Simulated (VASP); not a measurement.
Runs of VASP 6.6.1 on Se. The structure is that of space group Pm-3n (No. 223), or close to it. The cells are those of the table. 

| task | cell | k mesh | cutoff (eV) | gap on the mesh (eV) | pressure (GPa) | relaxed volume (Å³/atom) |
| --- | --- | --- | --- | --- | --- | --- |
| relaxation of cell and atoms | relaxed from a = 5.980 Å, 8 atoms | 4 × 4 × 4 | 600 | - | -0.1 | 20.93 |
| single point | a = 5.499 Å, 8 atoms | 8 × 8 × 8 | 520 | none | 0.0 | - |
| single point | a = 5.980 Å, 8 atoms | 4 × 4 × 4 | 520 | none | (a) | - |
| single point | a = 5.508 Å, 8 atoms | 4 × 4 × 4 | 520 | none | 0.0 | - |
| relaxation of cell and atoms | relaxed from a = 5.508 Å, 8 atoms | 8 × 8 × 8 | 600 | - | 0.0 | 20.79 |

Alike in all rows: level PBE; potentials or basis VASP PAW PBE potentials, release 64 (Se); no spin polarisation; smearing gaussian 0.1 eV.

**Question.** Estimate the missing entries.

**Answer.** (a) -9.1.

Caveats: the highest band isn't always empty, so the run may have too few bands (at least some runs); the volume moved by over 15 % at a fixed basis, so the end points are rough (at least some runs); the cell stands under tension (at least some runs).

A k mesh can miss the band edges, and the runs leave out spin-orbit coupling on Se.

A gap of «none» marks levels without a gap at the run's occupations.

Wall times with 8 atoms in the input: PBE single point (3 runs), 94 s to 5.4 min each; PBE cell relaxation (2 runs), 8.9 to 18 min each. They ran on one MPI rank of virtual AMD Turin. Launch command: `mpirun -np 1 vasp_std > vasp.out`. Each time covers all that its run computed. The hosts were shared with other jobs.

Checking the settings:

There is a warning in the output of one of the VASP runs behind these results (Se, PBE, 4×4×4 mesh):

```
Your highest band is occupied at some k-points! Unless you are
performing a calculation for an insulator or semiconductor, without
unoccupied bands, you have included TOO FEW BANDS!! Please increase
the parameter NBANDS in file INCAR to ensure that the highest band
is unoccupied at all k-points. It is always recommended to include
a few unoccupied bands to accelerate the convergence of
molecular-dynamics runs (even for insulators or semiconductors),
since the presence of unoccupied bands improves wavefunction
prediction and helps to suppress 'band-crossings'.
```

With 29 bands the highest one wasn't always empty. A run without an empty band can't tell whether further states should be occupied, and if they should, its results are off.

The run was repeated with this line in the INCAR, all else as before:

```
NBANDS = 41
```

The warning no longer appears.

|  | first run | second run |
| --- | --- | --- |
| energy per atom, σ → 0 (eV) | -2.7371 | -2.7410 |
| relaxed volume per atom (Å³) | 20.93 | 20.91 |

With the change the energy per atom falls by 0.0039 eV. As far as this setting goes, the second run's values are the better ones. But the second run ends far from its input cell, whose plane waves it kept, so it should be relaxed again from there. The other settings and the input cell are as before, and weren't tested.

Both runs used VASP 6.6.1, the later one in a build with local bug fixes that don't change this comparison. The second took 240 s on one core of an Intel Xeon 6975P-C, on a shared host.
